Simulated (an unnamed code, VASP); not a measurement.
# GaAs: VASP beside the unnamed code

Aim: how closely do two programs agree when they are given the same cell, functional and k mesh?

Calculated with the unnamed code; plane waves, with VASP 6.6.1 beside it; G0W0 gap at PBE.

## 1. Set-up

Symmetry: F-43m, No. 216, cubic system. Conventional cell: a = 5.654 Å, b = 5.654 Å, c = 5.654 Å, α = 90.00°, β = 90.00°, γ = 90.00°. Ga has 4 As at 2.45 Å nearest. As has 4 Ga at 2.45 Å nearest. Farther neighbours are not listed.

As a file:

```
Ga As
1.0
     0.00000    2.82685    2.82685
     2.82685    0.00000    2.82685
     2.82685    2.82685    0.00000
Ga As
1 1
Direct
  0.00000 0.00000 0.00000
  0.25000 0.25000 0.25000
```

## 2. VASP: G0W0 gap, PBE

Quasiparticle shifts depend on high empty states and on the cores, so they are the hardest test of two PAW sets.

Lines of VASP's logs that name or quote its potential files are left out.

The run reads the wave functions of an earlier VASP run, which isn't shown here.

The input, INCAR:

```
SYSTEM = GaAs
PREC = Accurate
ENCUT = 430
ISMEAR = 0
SIGMA = 0.01
LREAL = .FALSE.
GGA = PE
NBANDS = 104
ALGO = EVGW0
NELMGW = 1
ENCUTGW = 100
NOMEGA = 48
PRECFOCK = Fast
NBANDSGW = 24
LWAVE = .TRUE.
LCHARG = .FALSE.
```

The input, POSCAR:

```
GaAs
1.0
    0.0000000000      2.8268500000      2.8268500000
    2.8268500000      0.0000000000      2.8268500000
    2.8268500000      2.8268500000      0.0000000000
Ga As
1 1
Direct
    0.0000000000      0.0000000000      0.0000000000
    0.2500000000      0.2500000000      0.2500000000
```

The input, KPOINTS:

```
Automatic mesh
0
Gamma
6 6 6
0 0 0
```

PAW data sets: Ga_d_GW and As_GW (PBE family, release 64).

Started as:

```
$ mpirun -np 8 vasp_std
```

Numbers of over 12 decimals in the logs are rounded to 6 here.

Output:

```text
[banner, memory and clock lines left out]
running    8 mpi-ranks, on    1 nodes
 distrk:  each k-point on    8 cores,    1 groups
 distr:  one band on    1 cores,    8 groups

 POSCAR found type information on POSCAR GaAs
 POSCAR found :  2 types and       2 ions
|                                                                             |
|           W    W    AA    RRRRR   N    N  II  N    N   GGGG   !!!           |
|           W    W   A  A   R    R  NN   N  II  NN   N  G    G  !!!           |
|           W    W  A    A  R    R  N N  N  II  N N  N  G       !!!           |
|           W WW W  AAAAAA  RRRRR   N  N N  II  N  N N  G  GGG   !            |
|           WW  WW  A    A  R   R   N   NN  II  N   NN  G    G                |
|           W    W  A    A  R    R  N    N  II  N    N   GGGG   !!!           |
|                                                                             |
|     For optimal performance we recommend to set                             |
|       NCORE = 2 up to number-of-cores-per-socket                            |
|     NCORE specifies how many cores store one orbital (NPAR=cpu/NCORE).      |
|     This setting can greatly improve the performance of VASP for DFT.       |
|     The default, NCORE=1 might be grossly inefficient on modern             |
|     multi-core architectures or massively parallel machines. Do your [...]  |
|     Unfortunately you need to use the default for GW and RPA                |
|     calculations (for HF NCORE is supported but not extensively tested      |
|     yet).                                                                   |
|                                                                             |

|                                                                             |
|           W    W    AA    RRRRR   N    N  II  N    N   GGGG   !!!           |
|           W    W   A  A   R    R  NN   N  II  NN   N  G    G  !!!           |
|           W    W  A    A  R    R  N N  N  II  N N  N  G       !!!           |
|           W WW W  AAAAAA  RRRRR   N  N N  II  N  N N  G  GGG   !            |
|           WW  WW  A    A  R   R   N   NN  II  N   NN  G    G                |
|           W    W  A    A  R    R  N    N  II  N    N   GGGG   !!!           |
|                                                                             |
|     The default for ENCUTGWSOFT is different in this version of VASP.       |
|     please manually set ENCUTGWSOFT =100 in the INCAR file.                 |
|                                                                             |

 LDA part: xc-table for (Slater+PW92), standard interpolation
 found WAVECAR, reading the header
 POSCAR, INCAR and KPOINTS ok, starting setup
 FFT: planning ... GRIDC
 FFT: planning ... GRID_SOFT
 FFT: planning ... GRID
 reading WAVECAR
 the WAVECAR file was read successfully
 initial charge from wavefunction

 The Fermi energy was updated, please check that it is located mid-gap
 values below the HOMO (VB) or above the LUMO (CB) will cause erroneous energies
 E-fermi :   4.1093

 calculate exact exchange contribution
 the WAVEDER file was read successfully
|                                                                             |
|           W    W    AA    RRRRR   N    N  II  N    N   GGGG   !!!           |
|           W    W   A  A   R    R  NN   N  II  NN   N  G    G  !!!           |
|           W    W  A    A  R    R  N N  N  II  N N  N  G       !!!           |
|           W WW W  AAAAAA  RRRRR   N  N N  II  N  N N  G  GGG   !            |
|           WW  WW  A    A  R   R   N   NN  II  N   NN  G    G                |
|           W    W  A    A  R    R  N    N  II  N    N   GGGG   !!!           |
|                                                                             |
|     Automatic setting of frequency mesh for GW failed. Frequency mesh       |
|     properly not suitable for determining QP energies. Consider             |
|     increasing number of kpoints.                                           |
|                                                                             |

energies w=
    0.000    0.000    0.251    0.000    0.501    0.000    0.749    0.000
    0.994    0.000    1.235    0.000    1.473    0.000    1.706    0.000
    1.934    0.000    2.159    0.000    2.379    0.000    2.596    0.000
    2.809    0.000    3.021    0.000    3.230    0.000    3.439    0.000
    3.647    0.000    3.856    0.000    4.067    0.000    4.281    0.000
    4.498    0.000    4.721    0.000    4.950    0.000    5.188    0.000
    5.436    0.000    5.695    0.000    5.969    0.000    6.261    0.000
    6.573    0.000    6.910    0.000    7.276    0.000    7.680    0.000
    8.127    0.000    8.628    0.000    9.197    0.000    9.849    0.000
   10.608    0.000   11.507    0.000   12.589    0.000   13.921    0.000
   15.604    0.000   17.795    0.000   20.768    0.000   25.025    0.000
   31.614    0.000   43.132    0.000   68.281    0.000  165.436    0.000
 responsefunction array rank=     120
 LDA part: xc-table for (Slater+PW92), standard interpolation

 allocating   6 responsefunctions rank=   120
 shmem allocating  48 responsefunctions rank=   120
 response function shared by NCSHMEM nodes    1
 Doing            6  frequencies on each core in blocks of           48
NQ=   1    0.0000    0.0000    0.0000,
|.........|.........|.........|.........|.........|.........|.........|.........
 performed        449000 updates of chi_q(r,r)
 total number of BLAS operations         45.89 Gflops
NQ=   2    0.1667    0.0000    0.0000,
|.........|.........|.........|.........|.........|.........|.........|.........
 performed       1237000 updates of chi_q(r,r)
 total number of BLAS operations        114.13 Gflops
NQ=   3    0.3333    0.0000    0.0000,
|.........|.........|.........|.........|.........|.........|.........|.........
 performed       2025000 updates of chi_q(r,r)
 total number of BLAS operations        174.73 Gflops
NQ=   4    0.5000    0.0000    0.0000,
|.........|.........|.........|.........|.........|.........|.........|.........
 performed       2693000 updates of chi_q(r,r)
 total number of BLAS operations        237.14 Gflops
NQ=   5    0.1667    0.1667    0.0000,
|.........|.........|.........|.........|.........|.........|.........|.........
 performed       3481000 updates of chi_q(r,r)
 total number of BLAS operations        306.71 Gflops
NQ=   6    0.3333    0.1667    0.0000,
|.........|.........|.........|.........|.........|.........|.........|.........
 performed       4699000 updates of chi_q(r,r)
 total number of BLAS operations        410.08 Gflops
NQ=   7    0.5000    0.1667    0.0000,
|.........|.........|.........|.........|.........|.........|.........|.........
 performed       5917000 updates of chi_q(r,r)
 total number of BLAS operations        517.51 Gflops
NQ=   8   -0.3333    0.1667    0.0000,
|.........|.........|.........|.........|.........|.........|.........|.........
 performed       7135000 updates of chi_q(r,r)
 total number of BLAS operations        620.88 Gflops
NQ=   9   -0.1667    0.1667    0.0000,
|.........|.........|.........|.........|.........|.........|.........|.........
 performed       8193000 updates of chi_q(r,r)
 total number of BLAS operations        703.86 Gflops
NQ=  10    0.3333    0.3333    0.0000,
|.........|.........|.........|.........|.........|.........|.........|.........
 performed       8981000 updates of chi_q(r,r)
 total number of BLAS operations        772.10 Gflops
NQ=  11    0.5000    0.3333    0.0000,
|.........|.........|.........|.........|.........|.........|.........|.........
 performed      10199000 updates of chi_q(r,r)
 total number of BLAS operations        873.48 Gflops
NQ=  12   -0.3333    0.3333    0.0000,
|.........|.........|.........|.........|.........|.........|.........|.........
 performed      11257000 updates of chi_q(r,r)
 total number of BLAS operations        959.84 Gflops
NQ=  13    0.5000    0.5000    0.0000,
|.........|.........|.........|.........|.........|.........|.........|.........
 performed      11855000 updates of chi_q(r,r)
 total number of BLAS operations       1015.73 Gflops
NQ=  14    0.5000    0.3333    0.1667,
|.........|.........|.........|.........|.........|.........|.........|.........
 performed      13222000 updates of chi_q(r,r)
 total number of BLAS operations       1127.35 Gflops
NQ=  15   -0.3333    0.3333    0.1667,
|.........|.........|.........|.........|.........|.........|.........|.........
 performed      14509000 updates of chi_q(r,r)
 total number of BLAS operations       1238.79 Gflops
NQ=  16   -0.3333    0.5000    0.1667,
|.........|.........|.........|.........|.........|.........|.........|.........
 performed      15572000 updates of chi_q(r,r)
 total number of BLAS operations       1330.79 Gflops
 resolving degeneracies of screened two electron integrals

 calculate QP shifts <psi_nk| G(iteration)W_0 |psi_nk>: iteration 1
 writing wavefunctions
 entering main loop
```

Hardware: 8 MPI ranks of AMD EPYC 7R43 (Zen 3), shared host.

Parts of OUTCAR (step 2):

```text
ion  position               nearest neighbor table
   1  0.000  0.000  0.000-   2 2.45   2 2.45   2 2.45   2 2.45
   2  0.250  0.250  0.250-   1 2.45   1 2.45   1 2.45   1 2.45

  LATTYP: Found a face centered cubic cell.
 ALAT       =     5.6537000000

 Subroutine GETGRP returns: Found 24 space group operations
 (whereof 24 operations were pure point group operations)

The static configuration has the point symmetry T_d .

 Found     16 irreducible k-points:

   k-points           NKPTS =     16   k-points in BZ     NKDIM =    216   number of bands    NBANDS=    104

   dimension x,y,z NGX =    28 NGY =   28 NGZ =   28
   dimension x,y,z NGXF=    56 NGYF=   56 NGZF=   56

   ENCUT  =  430.0 eV  31.60 Ry    5.62 a.u.   6.76  6.76  6.76*2*pi/ulx,y,z

   NELECT =      18.0000    total number of electrons

  energy-cutoff  :      430.00
  volume of cell :       45.18
      direct lattice vectors                 reciprocal lattice vectors
     0.000000000  2.826850000  2.826850000    -0.176875321  0.176875321  0.176875321
     2.826850000  0.000000000  2.826850000     0.176875321 -0.176875321  0.176875321
     2.826850000  2.826850000  0.000000000     0.176875321  0.176875321 -0.176875321

 k-points in reciprocal lattice and weights: Automatic mesh
   0.00000000  0.00000000  0.00000000       0.005
   0.16666667  0.00000000  0.00000000       0.037
   0.33333333  0.00000000  0.00000000       0.037
   0.50000000  0.00000000  0.00000000       0.019
   0.16666667  0.16666667  0.00000000       0.028
   0.33333333  0.16666667  0.00000000       0.111
   0.50000000  0.16666667  0.00000000       0.111
  -0.33333333  0.16666667  0.00000000       0.111
  -0.16666667  0.16666667  0.00000000       0.056
[...]
-0.33333333  0.33333333  0.16666667       0.111
  -0.33333333  0.50000000  0.16666667       0.056

 E-fermi :   4.1093

 QP shifts <psi_nk| G(iteration)W_0 |psi_nk>: iteration 1
 for sc-GW calculations column KS-energies equals QP-energies in previous step
 and V_xc(KS)=  KS-energies - (<T + V_ion + V_H > + <T+V_H+V_ion>^1  + <V_x>^1)
 k-point   1 :       0.0000    0.0000    0.0000
  band No.  KS-energies  QP-energies   sigma(KS)   V_xc(KS)     V^pw_x(r,r')   Z            occupation Imag(sigma)
    ...
      6      -8.8725      -9.1926     -11.6465     -11.1370     -18.1143       0.6281       2.0000       0.9590
      7       3.8563       3.4819     -12.3390     -11.8420     -13.3788       0.7533       2.0000       0.0989
      8       3.8563       3.4819     -12.3390     -11.8420     -13.3788       0.7533       2.0000       0.0989
      9       3.8563       3.4819     -12.3390     -11.8420     -13.3788       0.7533       2.0000       0.0989
     10       4.3623       4.8868     -10.8023     -11.4873      -7.5098       0.7657       0.0000      -0.0164
     11       7.5756       7.6778      -9.8742     -10.0096      -5.6704       0.7550       0.0000      -0.0599
     12       7.5756       7.6778      -9.8742     -10.0096      -5.6704       0.7550       0.0000      -0.0599
     13       7.5756       7.6778      -9.8742     -10.0096      -5.6704       0.7550       0.0000      -0.0599
    ...

 k-point   2 :       0.1667    0.0000    0.0000
  band No.  KS-energies  QP-energies   sigma(KS)   V_xc(KS)     V^pw_x(r,r')   Z            occupation Imag(sigma)
    ...
      6      -8.5522      -8.9060     -11.8804     -11.3268     -18.2458       0.6391       2.0000       0.9345
      7       1.1406       0.8036     -11.8240     -11.3648     -13.4851       0.7338       2.0000       0.1315
      8       3.4748       3.0760     -12.1613     -11.6309     -13.2723       0.7518       2.0000       0.1000
      9       3.4748       3.0760     -12.1613     -11.6309     -13.2723       0.7518       2.0000       0.1000
     10       5.4794       5.8076     -10.4363     -10.8666      -6.9154       0.7627       0.0000      -0.0266
     11       8.1227       8.2456     -10.0019     -10.1660      -5.6575       0.7493       0.0000      -0.0704
     12       8.1227       8.2456     -10.0019     -10.1660      -5.6575       0.7493       0.0000      -0.0704
     13       8.5306       8.7071     -10.1333     -10.3694      -5.8201       0.7476       0.0000      -0.0777
    ...

 k-point   3 :       0.3333    0.0000    0.0000
  band No.  KS-energies  QP-energies   sigma(KS)   V_xc(KS)     V^pw_x(r,r')   Z            occupation Imag(sigma)
    ...
      6      -7.7250      -8.1203     -12.3447     -11.7460     -18.4265       0.6603       2.0000       0.8665
      7      -1.5267      -1.9802     -11.4843     -10.8424     -14.5165       0.7064       2.0000       0.2654
      8       2.9279       2.4952     -12.0174     -11.4385     -13.3208       0.7474       2.0000       0.1051
      9       2.9279       2.4952     -12.0174     -11.4385     -13.3208       0.7474       2.0000       0.1051
     10       5.0622       5.3238     -10.0930     -10.4336      -6.5625       0.7680       0.0000      -0.0308
     11       8.5407       8.6289      -9.7743      -9.8923      -5.2961       0.7480       0.0000      -0.0845
     12       8.5407       8.6289      -9.7743      -9.8923      -5.2961       0.7480       0.0000      -0.0845
     13      11.0984      11.2475      -9.6800      -9.8831      -4.4973       0.7343       0.0000      -0.2082
    ...

 k-point   4 :       0.5000    0.0000    0.0000
  band No.  KS-energies  QP-energies   sigma(KS)   V_xc(KS)     V^pw_x(r,r')   Z            occupation Imag(sigma)
    ...
      6      -7.1077      -7.5068     -12.7316     -12.1357     -18.6086       0.6697       2.0000       0.8045
      7      -2.7879      -3.2796     -11.1194     -10.4146     -14.7251       0.6977       2.0000       0.3757
      8       2.7126       2.2681     -11.9808     -11.3841     -13.3691       0.7449       2.0000       0.1077
      9       2.7126       2.2681     -11.9808     -11.3841     -13.3691       0.7449       2.0000       0.1077
     10       4.8459       5.0923     -10.0792     -10.3998      -6.5996       0.7686       0.0000      -0.0311
     11       8.4804       8.5331      -9.5895      -9.6598      -5.1386       0.7508       0.0000      -0.0849
     12       8.4804       8.5331      -9.5895      -9.6598      -5.1386       0.7508       0.0000      -0.0849
     13      11.6025      11.4215      -7.8859      -7.6431      -2.6371       0.7454       0.0000      -0.2196
    ...

[... 4 further parts left out ...]
```

## Does the coarse frequency grid matter?

The log of VASP's run of step 2 holds a warning that should have been acted on:

```text
 -----------------------------------------------------------------------------
|                                                                             |
|           W    W    AA    RRRRR   N    N  II  N    N   GGGG   !!!           |
|           W    W   A  A   R    R  NN   N  II  NN   N  G    G  !!!           |
|           W    W  A    A  R    R  N N  N  II  N N  N  G       !!!           |
|           W WW W  AAAAAA  RRRRR   N  N N  II  N  N N  G  GGG   !            |
|           WW  WW  A    A  R   R   N   NN  II  N   NN  G    G                |
|           W    W  A    A  R    R  N    N  II  N    N   GGGG   !!!           |
|                                                                             |
|     Automatic setting of frequency mesh for GW failed. Frequency mesh       |
|     properly not suitable for determining QP energies. Consider             |
|     increasing number of kpoints.                                           |
|                                                                             |
 -----------------------------------------------------------------------------
```

NOMEGA = 48 has to cover frequencies up to 165 eV, and near 10 eV its points are 0.76 eV apart. Its first step, 0.25 eV, is too large beside a starting gap of 0.51 eV. The warning suggests more k points, but the grid itself can be refined on the same mesh. Unless CSHIFT is set, fewer frequencies also mean a wider broadening of the response, and a wide broadening shifts the quasiparticle levels.

The rerun takes more frequencies, sets the end of the grid's dense part (OMEGAMAX), and fixes CSHIFT so that grid and broadening can be tested one at a time. After a fresh ground state and empty bands, the GW step runs with these changes:

```diff
-NOMEGA = 48
+NOMEGA = 384
+MAXMEM = 1400
+OMEGAMAX = 30
+CSHIFT = 0.2
```

MAXMEM only caps each rank's memory. Started by `mpirun -np 13 vasp_std`, it gives these band edges in OUTCAR:

```text
 k-point   1 :       0.0000    0.0000    0.0000
  band No.  KS-energies  QP-energies   sigma(KS)   V_xc(KS)     V^pw_x(r,r')   Z            occupation Imag(sigma)
    ...
      9       3.8563       3.5090     -12.3035     -11.8420     -13.3788       0.7525       2.0000       0.0282
     10       4.3623       4.8934     -10.7899     -11.4873      -7.5098       0.7615       0.0000      -0.0471
```

One finer run alone wouldn't show convergence, so it is part of a series:

| run | NOMEGA | OMEGAMAX (eV) | CSHIFT (eV) | spacing near 10 eV (eV) | grid warning | gap (eV) |
| --- | --- | --- | --- | --- | --- | --- |
| first run | 48 | default | default | 0.76 | yes | 1.405 |
| the same again | 48 | default | default | 0.76 | yes | 1.405 |
| test | 192 | 30 | 0.4 | 0.19 | no | 1.425 |
| test | 192 | 30 | 0.2 | 0.19 | no | 1.386 |
| rerun | 384 | 30 | 0.2 | 0.14 | no | 1.384 |
| test | 384 | 30 | 0.1 | 0.14 | no | 1.367 |

Doubling the grid from 192 to 384 points moves the gap by 2 meV, and the warning is gone. Halving the broadening from 0.4 to 0.2 eV moves it by 38 meV, and halving it again by 18 meV. The rerun is thus converged in the frequency integration to about 0.04 eV. Differences are taken before rounding. The first run was on 8 MPI ranks of AMD EPYC 7R43 (Zen 3), shared host. The new runs used another build of VASP 6.6.1, on 13 MPI ranks of AMD EPYC (Zen 4) in a virtual machine, shared host.

The gap goes from 1.405 to 1.384 eV. So the coarse grid happened to matter little here, which only the rerun could show. Convergence in the bands, the response cutoff and the k mesh is a separate matter, which this test doesn't settle.

[end of part 1 of 2]

[Lines on the potential files, build, host, timing and source positions are cut from VASP's logs without a mark.]

[Logs are printed without paths, hosts, clocks, repeated set-up lines and the standing remarks that a program may print on its own settings, such as how far it seeks lower states.]

[Hosts, paths, dates, database ids (printed as entryN), source tags and the programs' standing remarks are cut or masked in the printed files.]
